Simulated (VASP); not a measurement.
# As in VASP: further runs

As is run at these levels: PBE, PBEsol, LDA, HSE06; tasks: relaxation of cell and atoms, single point.

Everything below comes from runs of VASP 6.6.1. Logs are shortened: lines on timing, memory, paths and dates and some standing lists are left out, and cuts for length are marked.

**1. The cell of the first run**

The cell holds a slab with vacuum, 2 atoms: a = 3.448 Å, b = 3.448 Å, c = 17.000 Å, α = 90.00°, β = 90.00°, γ = 120.00°.

**2. Relaxation of cell and atoms, PBE**

INCAR reads:

```
SYSTEM = As
ALGO = Normal
DIPOL = 0.5 0.5 0.538
EDIFF = 1E-6
EDIFFG = -0.005
ENCUT = 600
GGA = PE
IBRION = 2
IDIPOL = 3
ISIF = 3
ISMEAR = -1
LASPH = .True.
LCHARG = .False.
LDIPOL = .True.
LREAL = .False.
LWAVE = .False.
NELM = 100
NSW = 80
PREC = Accurate
SIGMA = 0.02
```

KPOINTS reads:

```
k-points
0
Gamma
  12 12 1
  0 0 0
```

POSCAR reads:

```
As
1.0
    3.4478941000      0.0000000000      0.0000000000
   -1.7239470500      2.9859638802      0.0000000000
    0.0000000000      0.0000000000     17.0000000000
As
2
Direct
    0.3333333333      0.6666666667      0.5000000000
    0.6666666667      0.3333333333      0.5769307000
```

Potentials or basis: VASP PAW PBE potentials, release 64 (As).

The run is started by

```bash
cat potpaw_PBE.64/As/POTCAR > POTCAR
mpirun -np 1 vasp_std > vasp.out
```

OUTCAR:

```text
SYSTEM = As
   EDIFF = 1E-6
   EDIFFG = -0.005
   ENCUT = 600
   GGA = PE
   IBRION = 2
   ISIF = 3
   ISMEAR = -1
   LASPH = .True.
   LREAL = .False.
   NELM = 100
   NSW = 80
   PREC = Accurate

 ion  position               nearest neighbor table
   1  0.333  0.667  0.500-   2 2.38   2 2.38   2 2.38
   2  0.667  0.333  0.577-   1 2.38   1 2.38   1 2.38

  LATTYP: Found a hexagonal cell.
 ALAT       =     3.4478941000
 C/A-ratio  =     4.9305458657

  Lattice vectors:

 A1 = (   3.4478941000,   0.0000000000,   0.0000000000)
 A2 = (  -1.7239470500,   2.9859638802,   0.0000000000)
 A3 = (   0.0000000000,   0.0000000000,  17.0000000000)

Analysis of symmetry for initial positions (statically):
=====================================================================
 Subroutine PRICEL returns:
 Original cell was already a primitive cell.

 Routine SETGRP: Setting up the symmetry group for a
 hexagonal supercell.

 Subroutine GETGRP returns: Found 12 space group operations
 (whereof  6 operations were pure point group operations)
 out of a pool of 24 trial point group operations.

The static configuration has the point symmetry C_3v.
 The point group associated with its full space group is D_3d.

Analysis of symmetry for dynamics (positions and initial velocities):
=====================================================================
 Subroutine PRICEL returns:
 Original cell was already a primitive cell.

 Routine SETGRP: Setting up the symmetry group for a
 hexagonal supercell.

 Subroutine GETGRP returns: Found 12 space group operations
 (whereof  6 operations were pure point group operations)
 out of a pool of 24 trial point group operations.

The dynamic configuration has the point symmetry C_3v.
 The point group associated with its full space group is D_3d.

 Subroutine INISYM returns: Found 12 space group operations
 (whereof  6 operations are pure point group operations),
 and found     1 'primitive' translations

----------------------------------------------------------------------------------------

                                     Primitive cell

  volume of cell :     175.0199

[... 96 lines left out ...]
   EFERMI =   0.00;   METHOD = LEGACY
   ISMEAR =    -1;   SIGMA  =   0.02  broadening in eV -4-tet -1-fermi 0-gaus
   EFERMI_NEDOS =   21; number of points for ismear=-14 and -15
   IALGO  =     38    algorithm
   IMIX   =      4    mixing-type and parameters
     AMIX     =   0.40;   BMIX     =  1.00
     AMIX_MAG =   1.60;   BMIX_MAG =  1.00
  volume/ion in A,a.u.               =      87.51       590.55
  Fermi-wavevector in a.u.,A,eV,Ry     =   0.630540  1.191547  5.409407  0.397580
  Thomas-Fermi vector in A             =   1.693207
   LORBIT       =      0    0 simple, 1 ext, 2 COOP (PROOUT), +10 PAW based schemes
   GGA     = PE    functional components
   LHFCALC =     F    Hartree Fock is set to
   AEXX    =    0.0000 exact exchange contribution
   IVDW    =     0    specifies the selected vdW correction
   LEPSILON=     F    determine dielectric tensor
   LRPA    =     F    only Hartree local field effects (RPA)
 conjugate gradient relaxation of ions
 non-spin polarized calculation
  energy-cutoff  :      600.00
  volume of cell :      175.02
 maximum number of plane-waves:      5871
 NGX is ok and might be reduce to    28
   NGX = 13   NGY = 13   NGZ = 67

--------------------------------------- Ionic step        1  -------------------------------------------

 number of electron      10.0000000 magnetization

 number of electron       9.9999999 magnetization

 Free energy of the ion-electron system (eV)
  ---------------------------------------------------
  ext. energy  EPLUGINS =         0.00000000
  ---------------------------------------------------
  free energy    TOTEN  =        -9.10226894 eV

  energy without entropy =       -9.10226894  energy(sigma->0) =       -9.10226894

------------------------ aborting loop because EDIFF is reached ----------------------------------------

  FORCE on cell =-STRESS in cart. coord.  units (eV):
  Direction    XX          YY          ZZ          XY          YZ          ZX
  --------------------------------------------------------------------------------------
  -------------------------------------------------------------------------------------
  Total        3.3924703      3.3924703      2.7162836      0.0000000     -0.0000000      0.0000000
  in kB       31.0555516     31.0555516     24.8655630      0.0000000     -0.0000000      0.0000000
  external PRESSURE =      28.9922221 kB  Pullay stress =       0.0000000 kB
[... 283 lines left out ...]
 number of electron      10.0000000 magnetization

 dipolmoment           0.000000      0.000000      0.000003 electrons x Angstroem

 Free energy of the ion-electron system (eV)
  ---------------------------------------------------
  ext. energy  EPLUGINS =         0.00000000
  ---------------------------------------------------
  free energy    TOTEN  =        -9.33337748 eV

  energy without entropy =       -9.33337748  energy(sigma->0) =       -9.33337748

 E-fermi :  -2.8034     XC(G=0):  -2.9999

 val. band max:       -3.1949031709   @ k =   0.0000   0.0000   0.0000
 cond. band min:      -1.5779340951   @ k =   0.3333   0.0000   0.0000
 fundamental gap:      1.6169690758
 Fermi energy:        -2.8033629302

 k-point     1 :       0.0000    0.0000    0.0000
  band No.  band energies     occupation
      1     -16.6416      2.00000
      2     -10.3609      2.00000
      3      -3.7380      2.00000
      4      -3.1949      2.00000
      5      -3.1949      2.00000
      6      -1.2647      0.00000
      7       0.2952      0.00000
      8       0.2952      0.00000
      9       1.6959      0.00000
[... 205 lines left out ...]
 k-point    19 :       0.3333    0.3333    0.0000
  band No.  band energies     occupation
      1     -13.1185      2.00000
      2     -13.1185      2.00000
      3      -7.5317      2.00000
      4      -5.1678      2.00000
      5      -5.1678      2.00000
      6      -1.1835      0.00000
      7       1.3599      0.00000
      8       1.3599      0.00000
      9       4.8778      0.00000

------------------------ aborting loop because EDIFF is reached ----------------------------------------

 vacuum level on the upper side and lower side of the slab       (xc-potential included)        -0.009        -0.009

  FORCE on cell =-STRESS in cart. coord.  units (eV):
  Direction    XX          YY          ZZ          XY          YZ          ZX
  --------------------------------------------------------------------------------------
  -------------------------------------------------------------------------------------
  Total       -0.0058364     -0.0058364     -0.0054708      0.0000000      0.0000000      0.0000000
  in kB       -0.0479384     -0.0479384     -0.0449350      0.0000000      0.0000000      0.0000000
  external PRESSURE =      -0.0469373 kB  Pullay stress =       0.0000000 kB
[... 17 lines left out ...]
  FREE ENERGIE OF THE ION-ELECTRON SYSTEM (eV)
  ---------------------------------------------------
  free  energy   TOTEN  =        -9.3333774812 eV

  energy  without entropy=       -9.3333774811  energy(sigma->0) =       -9.33337748

 reached required accuracy - stopping structural energy minimisation

 vacuum level on the upper side and lower side of the slab         2.160         2.160
```

OSZICAR:

```text
N       E                     dE             d eps       ncg     rms          rms(c)
DAV:   1     0.669922546871E+02    0.66992E+02   -0.34312E+03   342   0.853E+02
DAV:   2    -0.399537299317E+01   -0.70988E+02   -0.65919E+02   535   0.113E+02
DAV:   3    -0.915416415095E+01   -0.51588E+01   -0.51365E+01   502   0.463E+01
DAV:   4    -0.918966652429E+01   -0.35502E-01   -0.35483E-01   502   0.438E+00
[... 89 lines left out ...]
       N       E                     dE             d eps       ncg     rms          rms(c)
DAV:   1    -0.933339500291E+01   -0.60768E-04   -0.89488E-04   441   0.189E-01    0.205E-02
DAV:   2    -0.933338266109E+01    0.12342E-04   -0.34894E-05   398   0.400E-02    0.131E-02
DAV:   3    -0.933337743195E+01    0.52291E-05   -0.22576E-05   457   0.238E-02    0.271E-03
DAV:   4    -0.933337748116E+01   -0.49209E-07   -0.25870E-07   295   0.376E-03
   9 F= -.93333775E+01 E0= -.93333775E+01  d E =-.752586E-04
```

It took 2.7 min on 1 thread of Intel Xeon 6975P-C (Granite Rapids), shared host; peak memory 0.33 GiB.

What came out:

```
Free energy                            : -9.3334 eV
Relaxed cell                           : a = 3.608 Å, b = 3.608 Å, c = 17.299 Å, α = 90.00°, β = 90.00°, γ = 120.00°
Space group after relaxing (to 0.05 Å) : P-3m1 (No. 164)
Energy gained by relaxing              : 115.6 meV/atom
Ionic steps                            : 9
Band gap on the k mesh                 : 1.62 eV, indirect (least direct gap 1.93 eV)
```

Step by step:
```csv
step,energy change (eV),largest force (eV/Å),pressure (GPa),volume (Å³)
1,0.0000,2.0777,2.90,175.02
2,0.1277,2.4340,-2.01,218.26
3,-0.2200,0.3406,0.07,192.06
4,-0.2203,0.2787,0.14,191.49
5,-0.2204,0.2405,0.18,191.15
6,-0.2308,0.0105,0.06,194.12
7,-0.2310,0.0345,0.03,194.72
8,-0.2311,0.0259,-0.03,195.29
9,-0.2311,0.0018,0.00,195.06
```

Final structure:
```xyz
2
Lattice="3.6083 0.0000 0.0000 -1.8042 3.1249 0.0000 0.0000 0.0000 17.2994" Properties=species:S:1:pos:R:3 pbc="T T T"
As    0.0000    2.0833    8.6166
As    1.8042    1.0416   10.0136
```

Levels at points of the mesh, in eV from the valence-band top:
| k point | band 2 | band 3 | band 4 | band 5 | band 6 | band 7 | band 8 | band 9 |
| --- | --- | --- | --- | --- | --- | --- | --- | --- |
| (0.00, 0.00, 0.00) | -7.17 | -0.54 | 0.00 | 0.00 | 1.93 | 3.49 | 3.49 | 4.89 |
| (0.50, 0.00, 0.00) | -9.10 | -3.39 | -1.87 | -1.56 | 1.97 | 3.14 | 4.50 | 6.28 |

**3. Relaxation of cell and atoms, PBEsol**

This run uses another cell than the first one, of 148.60 Å³/atom, 1.698 times its volume.

INCAR reads:

```
PREC = Accurate
ENCUT = 600
EDIFF = 1E-7
ISMEAR = -1
SIGMA = 0.02
LREAL = False
LASPH = True
NELM = 60
ALGO = Normal
ISIF = 3
LWAVE = False
LCHARG = False
LDIPOL = True
IDIPOL = 3
DIPOL = 0.5 0.5 0.347
GGA = PS
IBRION = 2
NSW = 80
EDIFFG = -0.005
```

KPOINTS reads:

```
regular mesh
0
Gamma
  12 12 1
```

POSCAR reads:

```
As
1.0
    3.6043654847      0.0000000000      0.0000000000
   -1.8021827423      3.1214720742      0.0000000000
    0.0000000000      0.0000000000     26.4156438000
As
2
Direct
    0.3333333333      0.6666666667      0.3202006446
    0.6666666667      0.3333333333      0.3728667680
```

Potentials or basis: VASP PAW PBE potentials, release 64 (As).

The run is started by

```bash
cat potpaw_PBE.64/As/POTCAR > POTCAR
mpirun -np 1 vasp_std > vasp.out
```

OUTCAR:

```text
PREC = Accurate
   ENCUT = 600
   EDIFF = 1E-7
   ISMEAR = -1
   LREAL = False
   LASPH = True
   NELM = 60
   ISIF = 3
   GGA = PS
   IBRION = 2
   NSW = 80
   EDIFFG = -0.005

 ion  position               nearest neighbor table
   1  0.333  0.667  0.320-   2 2.50   2 2.50   2 2.50
   2  0.667  0.333  0.373-   1 2.50   1 2.50   1 2.50

  LATTYP: Found a hexagonal cell.
 ALAT       =     3.6043654847
 C/A-ratio  =     7.3287916867

  Lattice vectors:

 A1 = (   3.6043654847,   0.0000000000,   0.0000000000)
 A2 = (  -1.8021827423,   3.1214720742,   0.0000000000)
 A3 = (   0.0000000000,   0.0000000000,  26.4156438000)

Analysis of symmetry for initial positions (statically):
=====================================================================
 Subroutine PRICEL returns:
 Original cell was already a primitive cell.

 Routine SETGRP: Setting up the symmetry group for a
 hexagonal supercell.

 Subroutine GETGRP returns: Found 12 space group operations
 (whereof  6 operations were pure point group operations)
 out of a pool of 24 trial point group operations.

[... 170 lines left out ...]
  in kB       -4.0299421     -4.0299421     -0.9941897     -0.0000000      0.0000000      0.0000000
  external PRESSURE =      -3.0180246 kB  Pullay stress =       0.0000000 kB
[... 139 lines left out ...]
 number of electron      10.0000001 magnetization

 dipolmoment          -0.000000     -0.000000     -0.000001 electrons x Angstroem

 Free energy of the ion-electron system (eV)
  ---------------------------------------------------
  ext. energy  EPLUGINS =         0.00000000
  ---------------------------------------------------
  free energy    TOTEN  =       -10.01202964 eV

  energy without entropy =      -10.01202964  energy(sigma->0) =      -10.01202964

 E-fermi :  -3.3872     XC(G=0):  -2.0013

 val. band max:       -3.8388473707   @ k =   0.0000   0.0000   0.0000
 cond. band min:      -2.3758103341   @ k =   0.3333   0.0000   0.0000
 fundamental gap:      1.4630370367
 Fermi energy:        -3.3871774902

 k-point     1 :       0.0000    0.0000    0.0000
  band No.  band energies     occupation
      1     -17.6943      2.00000
      2     -11.2006      2.00000
      3      -4.6136      2.00000
      4      -3.8388      2.00000
      5      -3.8388      2.00000
      6      -1.7840      0.00000
      7      -0.3140      0.00000
      8      -0.3140      0.00000
      9       0.9846      0.00000
[... 205 lines left out ...]
 k-point    19 :       0.3333    0.3333    0.0000
  band No.  band energies     occupation
      1     -13.9575      2.00000
      2     -13.9575      2.00000
      3      -8.5167      2.00000
      4      -5.9989      2.00000
      5      -5.9989      2.00000
      6      -2.0745      0.00000
      7       0.6801      0.00000
      8       0.6801      0.00000
      9       4.1811      0.00000

------------------------ aborting loop because EDIFF is reached ----------------------------------------

 vacuum level on the upper side and lower side of the slab       (xc-potential included)        -0.080        -0.081

  FORCE on cell =-STRESS in cart. coord.  units (eV):
  Direction    XX          YY          ZZ          XY          YZ          ZX
  --------------------------------------------------------------------------------------
  -------------------------------------------------------------------------------------
  Total        0.0019517      0.0019517      0.0005125      0.0000000     -0.0000000     -0.0000000
  in kB        0.0108430      0.0108430      0.0028476      0.0000000     -0.0000000     -0.0000000
  external PRESSURE =       0.0081779 kB  Pullay stress =       0.0000000 kB
[... 17 lines left out ...]
  FREE ENERGIE OF THE ION-ELECTRON SYSTEM (eV)
  ---------------------------------------------------
  free  energy   TOTEN  =       -10.0120296380 eV

  energy  without entropy=      -10.0120296380  energy(sigma->0) =      -10.01202964

 reached required accuracy - stopping structural energy minimisation

 vacuum level on the upper side and lower side of the slab         1.394         1.394
```

CONTCAR:

```text
As
   1.00000000000000
     3.5483577452007400   -0.0000000000008921   -0.0000000000000000
    -1.7741788725519196    3.0729679489889827   -0.0000000000000000
     0.0000000000000000    0.0000000000000000   26.4471860621016006
  As
     2
Direct
     0.3333333332999970    0.6666666667000030    0.3201294221602492
     0.6666666667000030    0.3333333332999970    0.3729379904397522

  0.00000000E+00  0.00000000E+00  0.00000000E+00
  0.00000000E+00  0.00000000E+00  0.00000000E+00
```

Wall time 4.6 min (1 thread of Intel Xeon 6975P-C (Granite Rapids), shared host); peak memory 0.5 GiB.

Results:

| Item | Value |
| --- | --- |
| Free energy | -10.0120 eV |
| Relaxed cell | a = 3.548 Å, b = 3.548 Å, c = 26.447 Å, α = 90.00°, β = 90.00°, γ = 120.00° |
| Space group after relaxing (to 0.05 Å) | P-3m1 (No. 164) |
| Energy gained by relaxing | 5.7 meV/atom |
| Ionic steps | 5 |
| Band gap on the k mesh | 1.46 eV, indirect (least direct gap 2.05 eV) |

Step by step:
```
step  energy change (eV)  largest force (eV/Å)  pressure (GPa)  volume (Å³)
   1              0.0000                0.1318           -0.30       297.20
   2             -0.0062                0.3713            0.21       285.30
   3             -0.0095                0.1792            0.01       289.60
   4             -0.0114                0.0327            0.00       288.15
   5             -0.0115                0.0011            0.00       288.38
```

Final structure:
```
As
1.0
     3.54836    0.00000    0.00000
    -1.77418    3.07297    0.00000
     0.00000    0.00000   26.44719
As
2
Direct
  0.33333 0.66667 0.32013
  0.66667 0.33333 0.37294
```

Caveat: the PAW data sets were made with another functional, which shifts forces and pressure a little.

[end of part 1 of 2]

A second look at the settings:

There is a fault in the input of some of the VASP runs behind these results. ISIF = 3 relaxes the whole cell, including the vector across the vacuum. That length has no physical value to relax to, so the relaxed volume means nothing, and if the vacuum shrinks the periodic images begin to interact. Only the in-plane vectors should relax.

The runs in the next table were repeated with the change shown and all else as before. No other runs are compared here.

| run | change | quantity | first run | second run |
| --- | --- | --- | --- | --- |
| As, PBE, 12×12×1 mesh | third vector fixed | length of the vector across the vacuum (Å) | 17.299 | 17.000 |
| As, PBEsol, 12×12×1 mesh | third vector fixed | length of the vector across the vacuum (Å) | 26.447 | 26.416 |

The first runs' lengths across the vacuum, and their volumes, are artefacts of the relaxation.

All runs used VASP 6.6.1, the later ones in a build with local bug fixes that don't change this comparison. The second runs took 128 s to 231 s each on one core of an Intel Xeon, on a shared host.
